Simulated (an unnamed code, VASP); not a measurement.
# SiGe in two plane-wave programs, part 3 of 3

One calculation is typed for both programs; each brings its own data sets. How far apart do they land? The cell is taken from a series of runs on this material, whose earlier steps may have relaxed, scaled, displaced or heated it; both programs get it as it stands.

VASP 6.6.1 and the unnamed code.

So far: The starting structure; the unnamed code: zone-centre phonons, PBE, pair 1; VASP: zone-centre phonons, PBE, pair 1; Differences.

## Step 5: unnamed code: zone-centre phonons, PBE, pair 2

Level of this step: the unnamed code beside VASP: Kohn-Sham DFT, plane waves, PBE (unnamed code).

Second derivatives magnify differences that forces hide, and they need a tight electronic threshold.

The cell is taken from a series of runs on this material, whose earlier steps may have relaxed, scaled, displaced or heated it; both programs get it as it stands.

Contents of input.yaml:

```yaml
crystal:
  lattice:
    - [3.9018498657, 0.0, 0.0]
    - [-1.9509249329, 3.4132334399, 0.0]
    - [0.0, 0.0, 24.9]
  atoms:
    - { symbol: Si, position: [0.3338053792, 0.6676107583, 0.4134183767] }
    - { symbol: Ge, position: [0.6661946208, 0.3323892417, 0.3897944747] }
  periodic: [true, true, false]
kpoints:
  mp_grid: { grid: [12, 12, 1] }
hamiltonian:
  xc: pbe
  pseudopotentials: { kind: paw, paw: { folder: soft_1 } }
scf:
  occupations: { method: methfessel_paxton, width: 0.2 }
output:
  eigenvalues: true
phonons:
  method: dfpt
```

On the command line:

```sh
$ dft run input.yaml --threads 4 --pin off --max-ram 16384MiB --backend cpu --events-out ev --progress --plain --runs-dir out
```

Numbers of over 12 decimals in the logs are rounded to 6 here.

The program printed:

```text
[...]
Crystal: 2 atoms, lattice volume = 331.616 Å³
Basis set: ecut = 420 eV, 6551 PW (Γ), exchange–correlation on 54×54×360 points (8 copies of the dense FFT grid, shifted against one another)
Bands: 13, of which v1, the nominal top of the filled ones, is band 9 counted from 1 (8 counted from 0)
Symmetry: 2 space group operations
k-points: 43 of 144 (time reversal used)
[...]
k-point 1: bands = [... 5 lower, -15.7489, -7.8012, -6.1128, -5.4384, -2.6062, -2.0667, -1.0665, -0.6841]
  k-point 2: bands = [... 5 lower, -15.5158, -8.0783, -6.9498, -5.7943, -2.2851, -1.9834, -0.4247, 0.0888]
  k-point 42: bands = [... 5 lower, -13.8342, -11.2326, -8.1459, -5.6127, -3.4387, 0.0201, 0.2457, 0.5895]
[...]
ASR residual: 1.435e-5 → 0.000e0 eV/Å²; symmetrization residual: 2.497e-6 eV/Å²
  ASR residual per site (eV/Å²): 1.43e-5 1.25e-5
  Γ frequencies (cm⁻¹): 0.00 0.00 0.00 197.22 421.51 423.50
[...]
[key lines of the parts left out:]
SCF converged after 11 iterations
Free energy (F): -4929.624938 eV
Fermi energy:    -4.530013 eV
```

It took 18 s on 4 threads of Intel Xeon 6975P-C (Granite Rapids), shared host; peak memory 1.1 GiB.

## Step 6: VASP: zone-centre phonons, PBE, pair 2

The same cell, functional, mesh and smearing now go to VASP, with its own data sets.

Contents of INCAR:

```
SYSTEM = SiGe
PREC = Accurate
ENCUT = 500
EDIFF = 1E-08
NELM = 120
ISMEAR = 1
SIGMA = 0.2
LREAL = .FALSE.
ALGO = Normal
GGA = PE
NBANDS = 15
LORBIT = 11
LWAVE = .FALSE.
LCHARG = .FALSE.
ISIF = 2
LDIPOL = .TRUE.
IDIPOL = 3
DIPOL = 0.5 0.5 0.402
LVHAR = .TRUE.
IBRION = 8
LASPH = .TRUE.
GGA_COMPAT = .FALSE.
NELMDL = -8
KPAR = 2
```

Contents of POSCAR:

```
SiGe
1.0
    3.9018498657      0.0000000000      0.0000000000
   -1.9509249329      3.4132334399      0.0000000000
    0.0000000000      0.0000000000     24.9000000000
Si Ge
1 1
Direct
    0.3338053792      0.6676107583      0.4134183767
    0.6661946208      0.3323892417      0.3897944747
```

Contents of KPOINTS:

```
Automatic mesh
0
Gamma
12 12 1
0 0 0
```

PAW data sets: Si and Ge_d (PBE family, release 64).

On the command line:

```sh
$ mpirun -np 2 vasp_std
```

The program printed:

```text
[... set-up lines as in an earlier step ...]
 entering main loop
       N       E                     dE             d eps       ncg     rms          rms(c)
DAV:   1     0.846042323724E+02    0.84604E+02   -0.78449E+03  1530   0.953E+02
DAV:   2    -0.551155939179E+00   -0.85155E+02   -0.81770E+02  1571   0.198E+02
DAV:   3    -0.859171713826E+01   -0.80406E+01   -0.80163E+01  1684   0.738E+01
DAV:   4    -0.897937574151E+01   -0.38766E+00   -0.38744E+00  1822   0.204E+01
[...]
DAV:  26    -0.876649690507E+01   -0.12844E-07    0.75712E-12  1422   0.124E-04    0.161E-05
DAV:  27    -0.876649691749E+01   -0.12422E-07   -0.16264E-11  1114   0.744E-05    0.106E-05
DAV:  28    -0.876649692138E+01   -0.38890E-08    0.89637E-11  1170   0.455E-05
   1 F= -.87664969E+01 E0= -.87660226E+01  d E =-.142308E-02
 Linear response reoptimize wavefunctions to high precision
DAV:   1    -0.876649692086E+01    0.51750E-09    0.12618E-10  1261   0.302E-05
DAV:   2    -0.876649692082E+01    0.37289E-10    0.13150E-10  1247   0.193E-05
 Linear response DOF=           6
 Linear response progress:
[...]
RMM:  11    -0.194909595169E+00   -0.90005E-07    0.24641E-09  2835   0.289E-04    0.773E-06
RMM:  12    -0.194909646405E+00   -0.51236E-07    0.23504E-09  2735   0.148E-04    0.344E-06
RMM:  13    -0.194909640601E+00    0.58041E-08    0.28226E-09  2926   0.793E-05    0.333E-06
 first order change of Fermi-energy  -0.48777E-03
 force on displaced ion       2 direction 2 :   0.000 -13.170  -0.062
 Linear response progress:
  Degree of freedom:   6/  6
       N       E                     dE             d eps       ncg     rms          rms(c)
RMM:   1    -0.198273164082E+00   -0.19827E+00    0.95401E+00  1510   0.650E+01
RMM:   2    -0.206696990083E+00   -0.84238E-02   -0.14920E-02  2649   0.924E-01    0.256E-01
RMM:   3    -0.198160805290E+00    0.85362E-02   -0.11047E-02  2373   0.649E-01    0.753E-02
RMM:   4    -0.197838953453E+00    0.32185E-03   -0.83205E-04  2437   0.312E-01    0.465E-02
[...]
RMM:  21    -0.198386873963E+00   -0.10744E-06   -0.16563E-09  2787   0.310E-05    0.708E-07
RMM:  22    -0.198386886667E+00   -0.12703E-07   -0.28370E-09  2626   0.213E-05    0.566E-07
RMM:  23    -0.198386891281E+00   -0.46140E-08    0.37052E-09  2663   0.173E-05    0.220E-07
 first order change of Fermi-energy   0.42248E+00
 force on displaced ion       2 direction 3 :   0.000  -0.047  -6.758
 Linear response finished
```

Parts of OUTCAR (step 6):

```text
  Total        0.4659286      0.1195380     -0.0205827     -0.0000000     -0.0005620      0.0000000
  in kB        2.2510964      0.5775381     -0.0994436     -0.0000000     -0.0027150      0.0000000
  external PRESSURE =       0.9097303 kB  Pullay stress =       0.0000000 kB

 POSITION                                       TOTAL-FORCE (eV/Angst)
 -----------------------------------------------------------------------------------
      0.00000      2.27871     10.29412         0.000000     -0.001100     -0.007734
      1.95092      1.13452      9.70588        -0.000000      0.001100      0.007734
 -----------------------------------------------------------------------------------
    total drift:                                0.000019     -0.000465      0.001753

[... 1 part as in an earlier step ...]

[... 1 further part left out ...]
```

## Step 7: Differences

Both answers:

| quantity | unnamed code | VASP | difference |
| --- | --- | --- | --- |
| frequency 1 of the sorted lists (cm⁻¹) | 0.0 | -68.9 | +68.9 |

That frequency is where the two lists differ most. Here are all the zone-centre modes by rising frequency (cm⁻¹; imaginary ones negative). Three are rigid translations and should lie at zero:

| program | modes |
| --- | --- |
| unnamed code | 0.0, 0.0, 0.0, 197.2, 421.5, 423.5 |
| VASP | -68.9, -0.1, 0.0, 217.5, 420.5, 425.5 |

Not compared: the zone-centre modes one by one (VASP has an acoustic mode far from zero). Where the cell holds vacuum, a pressure given here is an average over it and none of the material.

## Step 8: Results

```yaml
difference_in_frequency_1_of_the_sorted_lists_zone_centre_phonons_pbe_pair_1: 68 cm⁻¹
difference_in_frequency_1_of_the_sorted_lists_zone_centre_phonons_pbe_pair_2: 69 cm⁻¹
```

In words: The difference in frequency 1 of the sorted lists is 68 cm⁻¹ (zone-centre phonons, PBE, pair 1). What causes the difference of the zone-centre phonons, PBE, pair 1 pair stays open here. What causes the difference of the zone-centre phonons, PBE, pair 2 pair stays open here. Such differences can come from data sets, numerical settings and the points named under the comparisons, not from the functional's error against experiment.

## A fault in the set-up: the dipole correction in a response run

Step 3, named below, is in an earlier part.

The input of VASP's phonon run in step 6 combines linear response (IBRION = 8) with the dipole correction (LDIPOL). VASP doesn't warn of that, but in this version the combination can spoil the modes that move atoms along the normal. The modes show it: a free slab can be moved in any direction at no cost, so three of them must be zero, yet only two lie within 10 cm⁻¹ of zero.

The rerun leaves the dipole correction out. Changes to INCAR:

```diff
-LDIPOL = .TRUE.
-IDIPOL = 3
-DIPOL = 0.5 0.5 0.402
-LVHAR = .TRUE.
-KPAR = 2
+KPAR = 8
```

KPAR shares the k points among the ranks. Before and after:

| run | LDIPOL |
| --- | --- |
| first run | on |
| rerun | off |
| finite displacements | on |

The modes in cm⁻¹, with imaginary ones negative and each column sorted, so that a row need not be the same vibration throughout:

| no. | first run | rerun | finite displacements | unnamed code, unchanged |
| --- | --- | --- | --- | --- |
| 1 | -68.9 | -0.8 | -0.5 | 0.0 |
| 2 | -0.1 | -0.1 | -0.1 | 0.0 |
| 3 | 0.0 | 0.0 | -0.1 | 0.0 |
| 4 | 217.5 | 196.8 | 197.0 | 197.2 |
| 5 | 420.5 | 420.5 | 420.5 | 421.5 |
| 6 | 425.5 | 425.6 | 422.4 | 423.5 |

Finite displacements (IBRION = 6) are an independent check, and do work with the dipole correction. Row by row, the rerun and that check differ by at most 3.2 cm⁻¹. The first run was on 2 MPI ranks of Intel Xeon 6975P-C (Granite Rapids), shared host. The new runs used another build of VASP 6.6.1, on 8 MPI ranks of AMD EPYC (Zen 4) in a virtual machine, shared host.

Other runs of this study shared this setting, and were rerun too (modes are numbered from the lowest):

| run | quantity | first | rerun |
| --- | --- | --- | --- |
| PBE phonon run, first cell vector 3.941 Å (step 3) | mode 1 (cm⁻¹) | -68.3 | -1.3 |
|  | mode 4 (cm⁻¹) | 220.5 | 200.1 |

Row by row, the first run and the rerun differ most at no. 1 (-68.9 against -0.8 cm⁻¹) and no. 4 (217.5 against 196.8 cm⁻¹). Row by row, the rerun and the unnamed code differ by at most 2.1 cm⁻¹. The new values replace the first ones. The other numbers above are still those of the first settings.

[Lines on the potential files, build, host, timing and source positions are cut from VASP's logs without a mark.]

[Logs are printed without paths, hosts, clocks, repeated set-up lines and the standing remarks that a program may print on its own settings, such as how far it seeks lower states.]

[Hosts, paths, dates, database ids (printed as entryN), source tags and the programs' standing remarks are cut or masked in the printed files.]

[VASP runs that did not converge can be left out without a line of their own.]
